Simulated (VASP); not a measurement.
# CdS (R3m) in VASP: dielectric tensor with r2SCAN

Aim: the dielectric tensor of CdS with r2SCAN.

Everything below comes from runs of VASP 6.6.1. Logs are shortened: lines on timing, memory, paths and dates and some standing lists are left out, and cuts for length are marked.

### Step 1. The cell of the first run

The structure is trigonal, space group R3m (No. 160). The conventional cell has a = 4.240 Å, b = 4.240 Å, c = 10.002 Å, α = 90.00°, β = 90.00°, γ = 120.00°. Cd (site symmetry 3m) has 4 S at 2.55 to 2.57 Å within 3.4 Å. Within 3.4 Å of S (site symmetry 3m) lie 4 Cd at 2.55 to 2.57 Å.

### Step 2. Dielectric tensor, r2SCAN (epitaxial 111 strain +2.0%)

File INCAR:

```
ALGO = Normal ; EDIFF = 1E-8
ENCUT = 440 ; GGA_COMPAT = F
ISIF = 2 ; ISMEAR = 0
LASPH = T ; LCALCEPS = T
LCHARG = F ; LMIXTAU = T
LREAL = F ; LWAVE = F
METAGGA = R2SCAN ; NELM = 120
PREC = Accurate ; SIGMA = 0.01
```

File KPOINTS:

```
k-points
0
Gamma
  6 6 6
```

File POSCAR:

```
CdS
1.0
   -0.0737606947      2.9242384452      2.9242384452
    2.9242384452     -0.0737606947      2.9242384452
    2.9242384452      2.9242384452     -0.0737606947
Cd S
1 1
Direct
   -0.0026482504     -0.0026482504     -0.0026482504
    0.2526482504      0.2526482504      0.2526482504
```

Potentials or basis: VASP PAW PBE potentials, release 64 (Cd, S).

Started as:

```sh
$ cat potpaw_PBE.64/Cd/POTCAR potpaw_PBE.64/S/POTCAR > POTCAR
$ mpirun -np 1 vasp_std > vasp.out
```

OUTCAR:

```text
EDIFF = 1E-8
   ENCUT = 440
   ISIF = 2
   ISMEAR = 0
   LASPH = T
   LREAL = F
   METAGGA = R2SCAN
   NELM = 120
   PREC = Accurate

 ion  position               nearest neighbor table
   1  0.997  0.997  0.997-   2 2.55   2 2.57   2 2.57   2 2.57
   2  0.253  0.253  0.253-   1 2.55   1 2.57   1 2.57   1 2.57

  LATTYP: Found a trigonal (rhomboedric) cell.
 ALAT       =     4.1361554140
 COS(alpha) =     0.4746251122

  Lattice vectors:

 A1 = (  -0.0737606947,   2.9242384452,   2.9242384452)
 A2 = (   2.9242384452,  -0.0737606947,   2.9242384452)
 A3 = (   2.9242384452,   2.9242384452,  -0.0737606947)

Analysis of symmetry for initial positions (statically):
=====================================================================
 Subroutine PRICEL returns:
 Original cell was already a primitive cell.

 Routine SETGRP: Setting up the symmetry group for a
 trigonal (rhombohedral) supercell.

 Subroutine GETGRP returns: Found  6 space group operations
 (whereof  6 operations were pure point group operations)
 out of a pool of 12 trial point group operations.

The static configuration has the point symmetry C_3v.

Analysis of symmetry for dynamics (positions and initial velocities):
=====================================================================
 Subroutine PRICEL returns:
 Original cell was already a primitive cell.

 Routine SETGRP: Setting up the symmetry group for a
 trigonal (rhombohedral) supercell.

 Subroutine GETGRP returns: Found  6 space group operations
 (whereof  6 operations were pure point group operations)
 out of a pool of 12 trial point group operations.

The dynamic configuration has the point symmetry C_3v.

 Subroutine INISYM returns: Found  6 space group operations
 (whereof  6 operations are pure point group operations),
 and found     1 'primitive' translations

----------------------------------------------------------------------------------------

                                     Primitive cell

  volume of cell :      51.9031

  direct lattice vectors                    reciprocal lattice vectors
    -0.073760695  2.924238445  2.924238445    -0.164647639  0.168908161  0.168908161
     2.924238445 -0.073760695  2.924238445     0.168908161 -0.164647639  0.168908161
     2.924238445  2.924238445 -0.073760695     0.168908161  0.168908161 -0.164647639

  length of vectors
     4.136155414  4.136155414  4.136155414     0.290118559  0.290118559  0.290118559

  position of ions in fractional coordinates (direct lattice)
     0.997351750  0.997351750  0.997351750
     0.252648250  0.252648250  0.252648250

  ion indices of the primitive-cell ions
   primitive index   ion index
                 1           1
                 2           2

----------------------------------------------------------------------------------------

 KPOINTS: k-points

Automatic generation of k-mesh.
 Grid dimensions read from file:
 generate k-points for:    6    6    6

 Generating k-lattice:

  Cartesian coordinates                     Fractional coordinates (reciprocal lattice)
    -0.027441273  0.028151360  0.028151360     0.166666667  0.000000000  0.000000000
     0.028151360 -0.027441273  0.028151360     0.000000000  0.166666667  0.000000000
     0.028151360  0.028151360 -0.027441273     0.000000000  0.000000000  0.166666667

  Length of vectors
     0.048353093  0.048353093  0.048353093

  Shift w.r.t. Gamma in fractional coordinates (k-lattice)
     0.000000000  0.000000000  0.000000000

 Subroutine IBZKPT returns following result:
 ===========================================

 Found     32 irreducible k-points:

[... 32 lines left out ...]
   ions per type =               1   1
   NGX,Y,Z   is equivalent  to a cutoff of  11.25, 11.25, 11.25 a.u.
   NGXF,Y,Z  is equivalent  to a cutoff of  22.51, 22.51, 22.51 a.u.
 SYSTEM =  unknown system
   PREC   = accura    normal or accurate (medium, high low for compatibility)
   ISTART =      0    job   : 0-new  1-cont  2-samecut
   ICHARG =      2    charge: 1-file 2-atom 10-const
   ISPIN  =      1    spin polarized calculation?
   LNONCOLLINEAR =      F non collinear calculations
   LSORBIT =      F    spin-orbit coupling
   LASPH  =      T    aspherical Exc in radial PAW
   ENCUT  =  440.0 eV  32.34 Ry    5.69 a.u.   7.07  7.07  7.07*2*pi/ulx,y,z
   NELM   =    120;   NELMIN=  2; NELMDL= -5     # of ELM steps
   EDIFF  = 0.1E-07   stopping-criterion for ELM
   LREAL  =      F    real-space projection
   EDIFFG = 0.1E-06   stopping-criterion for IOM
   NSW    =      0    number of steps for IOM
   IBRION =     -1    ionic relax: 0-MD 1-quasi-New 2-CG
   NFREE  =      0    steps in history (QN), initial steepest desc. (CG)
   ISIF   =      2    stress and relaxation
   ISYM   =      2    0-nonsym 1-usesym 2-fastsym
   POTIM  = 0.5000    time-step for ionic-motion
   TEBEG  =    0.0;   TEEND  =   0.0 temperature during run
   PSTRESS=    0.0 pullay stress
   NELECT =      18.0000    total number of electrons
   NUPDOWN=      -1.0000    fix difference up-down
   EMIN   =  10.00;   EMAX   =-10.00  energy-range for DOS
   EFERMI =   0.00;   METHOD = LEGACY
   ISMEAR =     0;   SIGMA  =   0.01  broadening in eV -4-tet -1-fermi 0-gaus
   EFERMI_NEDOS =   21; number of points for ismear=-14 and -15
   IALGO  =     38    algorithm
   IMIX   =      4    mixing-type and parameters
     AMIX     =   0.40;   BMIX     =  1.00
     AMIX_MAG =   1.60;   BMIX_MAG =  1.00
  volume/ion in A,a.u.               =      25.95       175.13
  Fermi-wavevector in a.u.,A,eV,Ry     =   1.150185  2.173535 17.999501  1.322926
  Thomas-Fermi vector in A             =   2.286851
   LORBIT       =      0    0 simple, 1 ext, 2 COOP (PROOUT), +10 PAW based schemes
   METAGGA = R2SCAN    functional components
   LHFCALC =     F    Hartree Fock is set to
   AEXX    =    0.0000 exact exchange contribution
   IVDW    =     0    specifies the selected vdW correction
   LEPSILON=     F    determine dielectric tensor
   LRPA    =     F    only Hartree local field effects (RPA)
   LRPA       =     F
 non-spin polarized calculation
 Gauss-broadening in eV      SIGMA  =   0.01
  energy-cutoff  :      440.00
  volume of cell :       51.90
 maximum number of plane-waves:      1110
   NGX = 15   NGY = 15   NGZ = 15

 number of electron      18.0000006 magnetization

 Free energy of the ion-electron system (eV)
  ---------------------------------------------------
  ext. energy  EPLUGINS =         0.00000000
  ---------------------------------------------------
  free energy    TOTEN  =       -29.67395799 eV

  energy without entropy =      -29.67395799  energy(sigma->0) =      -29.67395799

 E-fermi :   0.8327     XC(G=0):  -9.5130

 val. band max:        0.7558778297   @ k =   0.0000   0.0000   0.0000
 cond. band min:   10000.0000000000   @ k =   0.0000   0.0000   0.0000
 fundamental gap:   9999.2441221703
 Fermi energy:         0.8326688525

 k-point     1 :       0.0000    0.0000    0.0000
  band No.  band energies     occupation
      1     -11.9216      2.00000
      2      -7.1471      2.00000
      3      -7.1465      2.00000
      4      -7.1300      2.00000
      5      -6.6942      2.00000
      6      -6.6942      2.00000
      7       0.6298      2.00000
      8       0.6300      2.00000
      9       0.7559      2.00000
     10   10000.0000      0.00000
     11   10000.0000      0.00000
     12   10000.0000      0.00000
     13   10000.0000      0.00000
[... 354 lines left out ...]
  band No.  band energies     occupation
      1     -11.4129      2.00000
      2      -6.9213      2.00000
      3      -6.8865      2.00000
      4      -6.7662      2.00000
      5      -6.6550      2.00000
      6      -6.1644      2.00000
      7      -3.0375      2.00000
      8      -1.4152      2.00000
      9      -1.2720      2.00000
     10   10000.0000      0.00000
     11   10000.0000      0.00000
     12   10000.0000      0.00000
     13   10000.0000      0.00000

 [... further k-points ...]

------------------------ aborting loop because EDIFF is reached ----------------------------------------

            Ionic dipole moment: p[ion]=(     8.57032     8.57032     8.57032 ) |e| Angst

 Total electronic dipole moment: p[elc]=(     0.08153     0.08153     0.09441 ) |e| Angst

 MACROSCOPIC STATIC DIELECTRIC TENSOR (including local field effects)
 ------------------------------------------------------
           5.425247    -0.066618    -0.066618
          -0.066618     5.425247    -0.066618
          -0.066618    -0.066618     5.425247
 ------------------------------------------------------

 PIEZOELECTRIC TENSOR (including local field effects) (e Angst)
          XX          YY          ZZ          XY          YZ          ZX
  --------------------------------------------------------------------------------
  x    -0.12301     0.07564     0.07564    -0.00924    -1.99456    -0.00924
  y     0.07564    -0.12301     0.07564    -0.00924    -0.00924    -1.99456
  z     0.07564     0.07564    -0.12301    -1.99456    -0.00924    -0.00924

 PIEZOELECTRIC TENSOR (including local field effects) (C/m^2)
          XX          YY          ZZ          XY          YZ          ZX
  --------------------------------------------------------------------------------
  x    -0.03797     0.02335     0.02335    -0.00285    -0.61569    -0.00285
  y     0.02335    -0.03797     0.02335    -0.00285    -0.00285    -0.61569
  z     0.02335     0.02335    -0.03797    -0.61569    -0.00285    -0.00285

 BORN EFFECTIVE CHARGES (including local field effects) (in |e|, cummulative output)
 ---------------------------------------------------------------------------------
 ion    1
    1     2.21701    -0.03239    -0.03239
    2    -0.03239     2.21701    -0.03239
    3    -0.03239    -0.03239     2.21701
 ion    2
    1    -2.21701     0.03239     0.03239
    2     0.03239    -2.21701     0.03239
    3     0.03239     0.03239    -2.21701

  FORCE on cell =-STRESS in cart. coord.  units (eV):
  Direction    XX          YY          ZZ          XY          YZ          ZX
  --------------------------------------------------------------------------------------
  -------------------------------------------------------------------------------------
  Total       -0.3933791     -0.3933791     -0.3933791      0.2145497      0.2145497      0.2145497
  in kB      -12.1430608    -12.1430608    -12.1430608      6.6228476      6.6228476      6.6228476
  external PRESSURE =     -12.1430608 kB  Pullay stress =       0.0000000 kB

 VOLUME and BASIS-vectors are now :
 -----------------------------------------------------------------------------
  energy-cutoff  :      440.00
  volume of cell :       51.90
      direct lattice vectors                 reciprocal lattice vectors
    -0.073760695  2.924238445  2.924238445    -0.164647639  0.168908161  0.168908161
     2.924238445 -0.073760695  2.924238445     0.168908161 -0.164647639  0.168908161
     2.924238445  2.924238445 -0.073760695     0.168908161  0.168908161 -0.164647639

 POSITION                                       TOTAL-FORCE (eV/Angst)
 -----------------------------------------------------------------------------------
      5.75942      5.75942      5.75942        -0.006180     -0.006180     -0.006180
      1.45897      1.45897      1.45897         0.006180      0.006180      0.006180
 -----------------------------------------------------------------------------------
    total drift:                                0.000315      0.000315      0.000315

  FREE ENERGIE OF THE ION-ELECTRON SYSTEM (eV)
  ---------------------------------------------------
  free  energy   TOTEN  =       -29.6739579885 eV

  energy  without entropy=      -29.6739579885  energy(sigma->0) =      -29.67395799
```

Wall time 42 min (1 thread of Oxide Virtual Turin-like, shared host); peak memory 0.26 GiB.

Results:

- Band gap on the k mesh: 1.39 eV
- Electronic dielectric tensor (diagonal): 5.43
- Born charges (mean of the diagonal): Cd +2.22; S -2.22 e

Levels at points of the mesh, in eV from the valence-band top:
```tsv
k point	band 7	band 8	band 9	band 10	band 11	band 12
(0.00, 0.00, 0.00)	-0.13	-0.13	0.00	1.39	6.85	6.85
(0.50, 0.00, 0.00)	-4.30	-0.83	-0.68	3.39	7.42	7.45
(0.50, 0.50, 0.00)	-3.85	-1.95	-1.74	3.77	4.67	9.45
(0.50, 0.50, 0.50)	-4.18	-0.87	-0.87	3.09	7.18	7.18
```

Electronic dielectric tensor:
```
 5.43 -0.07 -0.07
-0.07  5.43 -0.07
-0.07 -0.07  5.43
```

Born effective charge tensors (e):
atom 1, Cd
```
 2.22 -0.03 -0.03
-0.03  2.22 -0.03
-0.03 -0.03  2.22
```
atom 2, S
```
-2.22  0.03  0.03
 0.03 -2.22  0.03
 0.03  0.03 -2.22
```

Dipole moments of the cell (e·Å, modulo the quantum; the electronic one includes what the last applied field induces): ionic 8.570, 8.570, 8.570; electronic 0.082, 0.082, 0.094

Caveat: the cell differs from its parent crystal (epitaxial 111 strain +2.0%); the structure was generated, so it needn't be the stable form of CdS; the PAW data sets were made with another functional, which shifts forces and pressure a little.

Where the log of VASP gives a gap of about 10000 eV, its empty bands hold a placeholder energy. The results here don't use that gap.

A closer look at the VASP input:

There is a warning in the output of the VASP run above:

```
One or more components of EFIELD_PEAD are too large for comfort. In
all probability, you are too near to the onset of Zener tunneling.
Possible SOLUTIONS:
) Choose a smaller electric field.
) Use a less dense grid of k-points.
```

The finite field is too strong for this gap and k mesh. Near the onset of Zener tunnelling the polarised state is no longer stable, and the response needn't be linear. A weaker field also needs a tight EDIFF, as the signal shrinks with it.

So the calculation was run again with this line in the INCAR, and nothing else changed:

```
EFIELD_PEAD = 0.002 0.002 0.002
```

The warning no longer appears.

|  | first run | second run |
| --- | --- | --- |
| electronic dielectric constant, mean of the diagonal | 5.43 | 5.41 |
| largest Born charge in size, mean of the diagonal (e) | 2.22 | 2.30 |

With the change the largest Born charge rises by 0.08 e. The weaker field's signal is nearer the noise of the electronic convergence, so the difference is a guide to the uncertainty rather than a correction.

Both runs used VASP 6.6.1, the later one in a build with local bug fixes that don't change this comparison. The second took 8.9 min on one core of an Intel Xeon 6975P-C, on a shared host.
